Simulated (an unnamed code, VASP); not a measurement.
## ZnSe (Stilleite) in two plane-wave programs

Aim: how closely do two programs agree when they are given the same cell, functional and k mesh? The cell is taken from a series of runs on this material, whose earlier steps may have relaxed, scaled, displaced or heated it; both programs get it as it stands.

Program: the unnamed code. Level of theory: plane waves, with VASP 6.6.1 beside it; G0W0 gap at PBE0 form with 15 % exact exchange. Results are calculated unless marked as measured.

## (1) Starting point

Symmetry: F-43m, No. 216, cubic system. Conventional cell: a = 5.668 Å, b = 5.668 Å, c = 5.668 Å, α = 90.00°, β = 90.00°, γ = 90.00°. Nearest to Zn lie 4 Se at 2.45 Å. Nearest to Se lie 4 Zn at 2.45 Å. Farther neighbours and most contacts between anions are not listed.

## (2) the unnamed code: G0W0 gap, PBE0 form with 15 % exact exchange

The unnamed code runs on its PAW soft_1 files.

Quasiparticle shifts depend on high empty states and on the cores, so they are the hardest test of two PAW sets.

Contents of input.yaml:

```yaml
crystal:
  lattice:
    - [0.0, 2.8338, 2.8338]
    - [2.8338, 0.0, 2.8338]
    - [2.8338, 2.8338, 0.0]
  atoms:
    - { symbol: Zn, position: [0.0, 0.0, 0.0] }
    - { symbol: Se, position: [0.25, 0.25, 0.25] }
kpoints:
  mp_grid: { grid: [6, 6, 6] }
hamiltonian:
  xc: { exchange: pbe, correlation: pbe, exx: { coeff: 0.15 } }
  pseudopotentials: { kind: paw, paw: { folder: soft_1 } }
scf:
  occupations: { method: fixed }
gw:
  n_empty_bands: 189
  ecut_chi: 150.0
  qp_bands: [v2, c2]
  qp_kpoints: band_edges
  screening: { model: contour_deformation }
```

Launch:

```bash
$ dft run input.yaml --threads 3 --pin off --max-ram 92160MiB --backend cuda --events-out ev --progress --plain --runs-dir out --devices 1 --max-vram 13GiB
```

Numbers of over 12 decimals in the logs are rounded to 6 here.

The program printed:

```text
GPUs: using 1 of 1 available (devices: 1).
Engine: dft, x86_64-unknown-linux-gnu
Pseudopotentials: kind: paw
Pseudopotential: Zn, paw, valence charge 12, recommended cutoff 420 eV (normal), soft_1/Zn.paw
Pseudopotential: Se, paw, valence charge 16, recommended cutoff 420 eV (normal), soft_1/Se.paw
Functional definition: unnamed
  parameter a_1 = 0.15
  exchange = (1 - a_1)*pbe_x + a_1*exact_x
  correlation = pbe_c
davidson cushion auto → on  (no smearing: the cushion is to keep the highest requested band from converging to the state above it; pin scf.eigensolver.cushion to override)
device memory: the entry about to start is reckoned to put 0.5 GiB on a device that reports 54.5 GiB free (of which the cap on the GPU budget leaves the run 13.0 GiB)
GPU FFT provider: cuFFT
GPU libraries: cuBLAS 13.8.2, cuFFT 12.4.0, cuSOLVER 12.3.4
Crystal: 2 atoms, lattice volume = 45.513 Å³
Basis set: ecut = 420 eV, 893 PW (Γ)
Bands: 18, of which v1, the nominal top of the filled ones, is band 14 counted from 1 (13 counted from 0)
Symmetry: 24 space group operations
Space group: F-43m (ITA 216), of the structure as read, at distance tolerance 3.6e-5 Å
k-points: 16 of 216 (time reversal used)
Non-local potential: Zn, projectors of the file, l = 0: 2, l = 1: 2, l = 2: 3, l = 3: 1
Non-local potential: Se, projectors of the file, l = 0: 2, l = 1: 2, l = 2: 3, l = 3: 1
PAW form: soft (Blöchl's): semilocal exchange-correlation on the pseudo side does not see the compensation charge
PAW frozen core: Zn, regenerated for the run's functional, and the local potential with it (the file was generated under x = pbe(κ = 0.804, μ = 0.219515), c = pbe(β = 0.066725))
PAW frozen core: Se, regenerated for the run's functional, and the local potential with it (the file was generated under x = pbe(κ = 0.804, μ = 0.219515), c = pbe(β = 0.066725))
PAW one-centre angular grid: Zn, 590 points (default); XC on 64 Gauss nodes
PAW one-centre angular grid: Se, 590 points (default); XC on 64 Gauss nodes
Initial density: superposition of atomic densities (chi_scale 0.1, normalization cell, long waves kept (reshape's long-wave potential 0.00 eV rms))
Initial wavefunctions: pseudopotential atomic-orbital guess
GPU buffer pool allocated for 19683 grid points (all kernels)
GPU transforms: local potential and band sums: pruned to the plane-wave sphere, on 25×27×27
Functional: x = pbe(κ = 0.804, μ = 0.219515), c = pbe(β = 0.066725), warm-up for x = 0.85 pbe(κ = 0.804, μ = 0.219515) + 0.15 exact, c = pbe(β = 0.066725)
SCF iter   1: F=—  HF=-8789.852189 eV  |F-HF|=—  |Δ(HF+E_count)|=         —  Δρ=6.45e-2  dr2=1.14e0  ethr=1.00e-1  ⟨swp⟩=6.7  Hψ=993  notcnv=0
preconditioner: auto → none  [insulator: Δε(μ)=1.155 eV  Ē_g=12.826 eV  n_scr=14 (ndim 8)  ℏωp=23.4 eV  f_vac=0.060]
SCF iter   2: F=—  HF=-8789.642968 eV  |F-HF|=—  |Δ(HF+E_count)|=   2.09e-1  Δρ=2.90e-2  dr2=2.47e-1  ethr=4.07e-3  ⟨swp⟩=4.1  Hψ=873  notcnv=0
SCF iter   3: F=—  HF=-8789.537782 eV  |F-HF|=—  |Δ(HF+E_count)|=   1.05e-1  Δρ=1.21e-2  dr2=3.61e-2  ethr=8.81e-4  ⟨swp⟩=3.1  Hψ=794  notcnv=0
iter 4 solved again at ethr=5.91e-6 eV; its pass at ethr=1.29e-4 eV (dr2=1.65e-3 eV) is discarded
SCF iter   4: F=—  HF=-8789.533160 eV  |F-HF|=—  |Δ(HF+E_count)|=   4.62e-3  Δρ=2.43e-3  dr2=1.58e-3  ethr=5.91e-6  ⟨swp⟩=4.0  Hψ=1577  notcnv=0
SCF iter   5: F=—  HF=-8789.533586 eV  |F-HF|=—  |Δ(HF+E_count)|=   4.26e-4  Δρ=1.01e-3  dr2=2.86e-4  ethr=5.65e-6  ⟨swp⟩=3.3  Hψ=829  notcnv=0
SCF iter   6: F=-8789.533679 eV  HF=-8789.533685 eV  |F-HF|=5.96e-6  |Δ(HF+E_count)|=   9.94e-5  Δρ=8.23e-5  dr2=1.86e-6  ethr=1.02e-6  ⟨swp⟩=3.1  Hψ=760  notcnv=0
SCF 1 stopped early in 6 iterations: F = -8789.533679 eV  dr2 = 1.86e-6
  greatest PAW one-centre occupation: 1.000 electrons in one spin orbital (limit 2), on the Se atom at site 1 (counted from 0), in its partial waves of l = 2
device memory: the entry about to start is reckoned to put 1.2 GiB on a device that reports 54.6 GiB free (of which the cap on the GPU budget leaves the run 13.0 GiB)
GPU FFT provider: cuFFT
GPU libraries: cuBLAS 13.8.2, cuFFT 12.4.0, cuSOLVER 12.3.4
Initial density: handed on by an earlier stage of this run
Initial wavefunctions: those handed on with the density
GPU buffer pool allocated for 19683 grid points (all kernels)
GPU transforms: local potential and band sums: pruned to the plane-wave sphere, on 25×27×27
Functional: x = 0.85 pbe(κ = 0.804, μ = 0.219515) + 0.15 exact, c = pbe(β = 0.066725)
[...]
GPU FFT provider: cuFFT
GPU libraries: cuBLAS 13.8.2, cuFFT 12.4.0, cuSOLVER 12.3.4
GPU buffer pool allocated for 19683 grid points (all kernels)
GPU transforms: local potential and band sums: pruned to the plane-wave sphere, on 25×27×27
Exchange kernel: α = 0.1500, full range, Wigner–Seitz truncation, v(0) = 15908.8832 eV·Å³, q-mesh 6×6×6, nearest image of the exchange supercell L = 24.05 Å, pair-density grid 15×15×15, without the augmentation charges, whose exchange is taken in its separable form by FFT convolution over the k-point mesh (sized by the pseudopotential files, 24×24×24 at the most), smooth part of the exact exchange by density-matrix convolution in up to 3.18 GiB of GPU memory as planned if the GPU has room (build and FFT work areas not counted)
Frozen-core exchange: fock
[...]
NSCF: frozen V_eff on 1 k-points
device memory: the entry about to start is reckoned to put 0.3 GiB on a device that reports 51.5 GiB free (of which the cap on the GPU budget leaves the run 13.0 GiB)
NSCF: frozen V_eff on 1 k-points
hybrid SCF converged: 2 outer / 9 inner (+6 warm-up), last move |dexx| = 9.08e-8 eV, tail = 1.08e-7 eV
Stability not checked: this state was not tested for a lower state beside it, because the functional holds exact exchange (a hybrid, or Hartree-Fock), whose exchange loop this test does not read (fock_operator; see scf.lower_state_search)
Free energy (F): -8790.503447 eV
Frozen-core exchange: fock
Harris-Foulkes:  -8790.503447 eV  (|F-HF|=2.27e-8)
Internal energy: -8790.503447 eV  (E = F + TS)
E sigma→0 (E₀):  -8790.503447 eV
Fermi energy:    5.954746 eV
--- Per-component energies (eV) ---
  E_band       = -439.059410
  E_kinetic    = 257.449009
  E_local      = -4846.822715  (includes V_loc(G=0)·N_el)
  E_nonlocal   = 469.507387
  E_hartree    = 2244.334249
  E_xc         = -140.836419
  E_vxc        = -121.920115  (∫ρ·V_xc dr)
  E_exx        = -72.963161  (= α·E_x^exact, valence–valence)
  E_paw        = -3979.925047  (= ΣΔE_a)
  E_vpaw       = -540.019629  (= ΣTr[D̂ρ^β])
  E_aug_tail   = -0.000660  (compensation charges beyond the density's cutoff)
  E_ewald      = -2720.942845
  E_core_change = -0.303246  (= ΣΔE_core)
  E_smearing   = -0.000000  (= −TS)
  E_closure    = -0.000000  (closes the sum)
  Σ components = -8790.503447   (vs F -8790.503447, Δ=0.00e0)
--- Band table (eV; the first three rows and the last of 16) ---
  k-point 0: bands = [... 10 lower, -1.3075, 5.9547, 5.9547, 5.9547, 8.2701, 12.8594]
  k-point 1: bands = [... 10 lower, -1.3094, 3.9962, 5.6909, 5.6909, 9.5412, 12.9141]
  k-point 2: bands = [... 10 lower, -1.3026, 1.6493, 5.2416, 5.2416, 9.6913, 13.5419]
  k-point 15: bands = [... 10 lower, -1.0113, 1.0176, 3.1679, 3.2944, 11.3894, 11.8831]
  guard bands above this table: 2 of the run's 18 bands. The solve was not asked for them (output.publish_guard_bands: true or output.eigenvalues: true publishes all)
--- G₀W₀: contour deformation, 7 samples at zero and on the imaginary axis and 3 off it, 216 q-points, 189 empty bands' worth ---
  eigenvalues of the whole cell's RPA ε∞ on this k-mesh (on a slab, of 1 + 4πα/V) = 5.8109, 5.8109, 5.8109; static W/v taken at q = 0 is 0.172089
  bands read: the sum over 203 bands ends inside a degenerate multiplet in 3 slots, whose members it reads at an even weight; the widest, k=1: bands 203 to 204 (counted from 1) at 1/2 each
  gw.qp_kpoints: band_edges: 9 of 16 stored k-points solved, in 1 pass; an edge of the gap read off the rows below is read off those points alone
    valence top: of the k-points left out ik 7 came nearest to being solved in a further pass, in band 14 (counted from 1, as in the quasiparticle table): it holds the edge there only if its correction is more favourable than any solved in that band by at least 0.943 eV; those differ by 0.070 eV
    conduction bottom: of the k-points left out ik 10 came nearest to being solved in a further pass, in band 15 (counted from 1, as in the quasiparticle table): it holds the edge there only if its correction is more favourable than any solved in that band by at least 1.877 eV; those differ by 0.285 eV
    ik  band        ε_KS         Σx   Σc(E_QP)       V_xc       Z   E_QP_lin       E_QP  E_QP is
     0    13      5.9547   -21.1712     1.7934   -18.9168  0.7962     5.4914     5.4937  root
     0    14      5.9547   -21.1712     1.7934   -18.9168  0.7962     5.4914     5.4937  root
     0    15      8.2701    -9.4331    -3.6786   -13.1949  0.8216     8.3534     8.3533  root
     0    16     12.8594    -6.8337    -4.1853   -11.0375  0.8062    12.8779    12.8779  root
     1    13      5.6909   -20.7491     1.8238   -18.4543  0.7950     5.2174     5.2198  root
     1    14      5.6909   -20.7491     1.8238   -18.4543  0.7950     5.2174     5.2198  root
     1    15      9.5412    -9.5560    -3.7556   -13.3812  0.8154     9.6109     9.6109  root
     1    16     12.9141    -7.4810    -4.1832   -11.6499  0.8030    12.8998    12.8998  root
     2    13      5.2416   -20.1073     1.8913   -17.7280  0.7924     4.7507     4.7535  root
     2    14      5.2416   -20.1073     1.8913   -17.7280  0.7924     4.7507     4.7535  root
     2    15      9.6913    -8.5856    -3.8369   -12.5043  0.8175     9.7733     9.7732  root
     2    16     13.5419    -6.9788    -4.2501   -11.2265  0.8007    13.5396    13.5396  root
     3    13      5.0454   -19.8258     1.9194   -17.4105  0.7912     4.5466     4.5495  root
     3    14      5.0454   -19.8258     1.9194   -17.4105  0.7912     4.5466     4.5495  root
     3    15      9.5454    -8.6297    -3.7853   -12.4955  0.8185     9.6261     9.6260  root
     3    16     13.4265    -6.9407    -4.1646   -11.0885  0.8033    13.4097    13.4096  root
     4    13      5.2338   -20.1239     1.8942   -17.7434  0.7925     4.7447     4.7475  root
     4    14      5.2338   -20.1239     1.8942   -17.7434  0.7925     4.7447     4.7475  root
     4    15     10.2855   -10.2856    -3.8168   -14.1710  0.8096    10.3540    10.3539  root
     4    16     11.6720    -6.5904    -3.9740   -10.5414  0.8148    11.6491    11.6490  root
     6    13      3.9760   -19.0826     2.1144   -16.4687  0.7839     3.4730     3.4765  root
     6    14      4.6429   -19.3173     1.9867   -16.8228  0.7886     4.1319     4.1352  root
     6    15     10.6647    -8.8177    -3.8977   -12.7821  0.8124    10.7314    10.7314  root
     6    16     12.7793    -7.0127    -4.1016   -11.0544  0.8051    12.7195    12.7194  root
[...]
9    13      4.1289   -18.7154     2.0850   -16.1104  0.7845     3.6053     3.6090  root
     9    14      4.1289   -18.7154     2.0850   -16.1104  0.7845     3.6053     3.6090  root
     9    15     10.3405    -6.6426    -3.6442   -10.1864  0.8222    10.2402    10.2401  root
     9    16     10.9187    -8.5908    -3.8658   -12.4866  0.8116    10.9487    10.9487  root
    12    13      3.6655   -17.9893     2.1399   -15.3183  0.7805     3.1304     3.1344  root
    12    14      3.6655   -17.9893     2.1399   -15.3183  0.7805     3.1304     3.1344  root
    12    15      9.8500    -6.7254    -3.4669   -10.0251  0.8249     9.6831     9.6828  root
    12    16     10.4390    -8.5120    -3.6967   -12.2439  0.8162    10.4742    10.4742  root
```

Elapsed: 68 s, on 1 × NVIDIA H100 80GB HBM3 (shared by up to 6 runs) with 3 threads of AMD EPYC 7R13 (Zen 3), shared host; peak memory 1.4 GiB.

## Correction: the share of exact exchange, and the frequency grid

Step 3, named below, is in a later part.

The two programs did not start from the same functional. The comparison was meant to have 15 % exact exchange, as the headings say and as the unnamed code was given, but the INCAR of VASP's run of step 3 has AEXX = 0.25. That is a valid input, so VASP had no reason to object, and the first comparison says nothing about the programs. The ground state, the empty bands and the GW step all have to be run again with the right share.

The frequency grid needs mending too. The log has this warning:

```text
 -----------------------------------------------------------------------------
|                                                                             |
|           W    W    AA    RRRRR   N    N  II  N    N   GGGG   !!!           |
|           W    W   A  A   R    R  NN   N  II  NN   N  G    G  !!!           |
|           W    W  A    A  R    R  N N  N  II  N N  N  G       !!!           |
|           W WW W  AAAAAA  RRRRR   N  N N  II  N  N N  G  GGG   !            |
|           WW  WW  A    A  R   R   N   NN  II  N   NN  G    G                |
|           W    W  A    A  R    R  N    N  II  N    N   GGGG   !!!           |
|                                                                             |
|     Automatic setting of frequency mesh for GW failed. Frequency mesh       |
|     properly not suitable for determining QP energies. Consider             |
|     increasing number of kpoints.                                           |
|                                                                             |
 -----------------------------------------------------------------------------
```

With NOMEGA = 64 and the range left to VASP, the grid reaches 314 eV, and near 10 eV its points lie 1.35 eV apart. Its first step, 1.42 eV, is too large beside a starting gap of 3.03 eV. The warning suggests more k points, but the grid itself can be refined on the same mesh. A coarse grid also brings a wide broadening, because the default CSHIFT goes as OMEGAMAX/NOMEGA, and that shifts the quasiparticle levels.

The rerun takes more frequencies, sets the end of the grid's dense part (OMEGAMAX), and fixes CSHIFT so that grid and broadening can be tested one at a time. After a fresh ground state and empty bands, the GW step runs with these changes:

```diff
-AEXX = 0.25
+AEXX = 0.15
-NOMEGA = 64
+NOMEGA = 384
+MAXMEM = 1400
+OMEGAMAX = 30
+CSHIFT = 0.2
```

MAXMEM only caps each rank's memory. Started by `mpirun -np 26 vasp_std`, it gives these band edges in OUTCAR:

```text
 k-point   1 :       0.0000    0.0000    0.0000
  band No.  KS-energies  QP-energies   sigma(KS)   V_xc(KS)     V^pw_x(r,r')   Z            occupation Imag(sigma)
    ...
     13       1.9789       1.5640     -15.7115     -15.1877     -17.4163       0.7921       2.0000       0.0249
     14       4.2889       4.3773     -10.3694     -10.4774      -6.7454       0.8182       0.0000      -0.0329
```

One finer run alone wouldn't show convergence, so it is part of a series:

| run | NOMEGA | OMEGAMAX (eV) | CSHIFT (eV) | spacing near 10 eV (eV) | grid warning | gap (eV) |
| --- | --- | --- | --- | --- | --- | --- |
| first run | 64 | default | default | 1.35 | yes | 3.331 |
| with AEXX mended | 64 | default | default | 1.32 | yes | 3.070 |
| test | 192 | 30 | 0.4 | 0.30 | no | 2.826 |
| test | 192 | 30 | 0.2 | 0.30 | no | 2.814 |
| rerun | 384 | 30 | 0.2 | 0.15 | no | 2.813 |

Doubling the grid from 192 to 384 points moves the gap by 1 meV, and the warning is gone. Halving the broadening from 0.4 to 0.2 eV moves it by 11 meV. That leaves about 0.02 eV of doubt from the frequency integration. Differences are taken before rounding. The first run was on 8 MPI ranks of AMD EPYC 9R45 (Zen 5), shared host. The new runs used another build of VASP 6.6.1, on 26 MPI ranks of AMD EPYC (Zen 4) in a virtual machine, shared host.

The quasiparticle gap on this mesh is 2.81 eV, not 3.33 eV: the first set-up put it 0.52 eV (18 %) too high. Convergence in the bands, the response cutoff and the k mesh is a separate matter, which this test doesn't settle.

(Continued in part 2 of 2.)

[Lines on the potential files, build, host, timing and source positions are cut from VASP's logs without a mark.]

[Logs are printed without paths, hosts, clocks, repeated set-up lines and the standing remarks that a program may print on its own settings, such as how far it seeks lower states.]

[Hosts, paths, dates, database ids (printed as entryN), source tags and the programs' standing remarks are cut or masked in the printed files.]
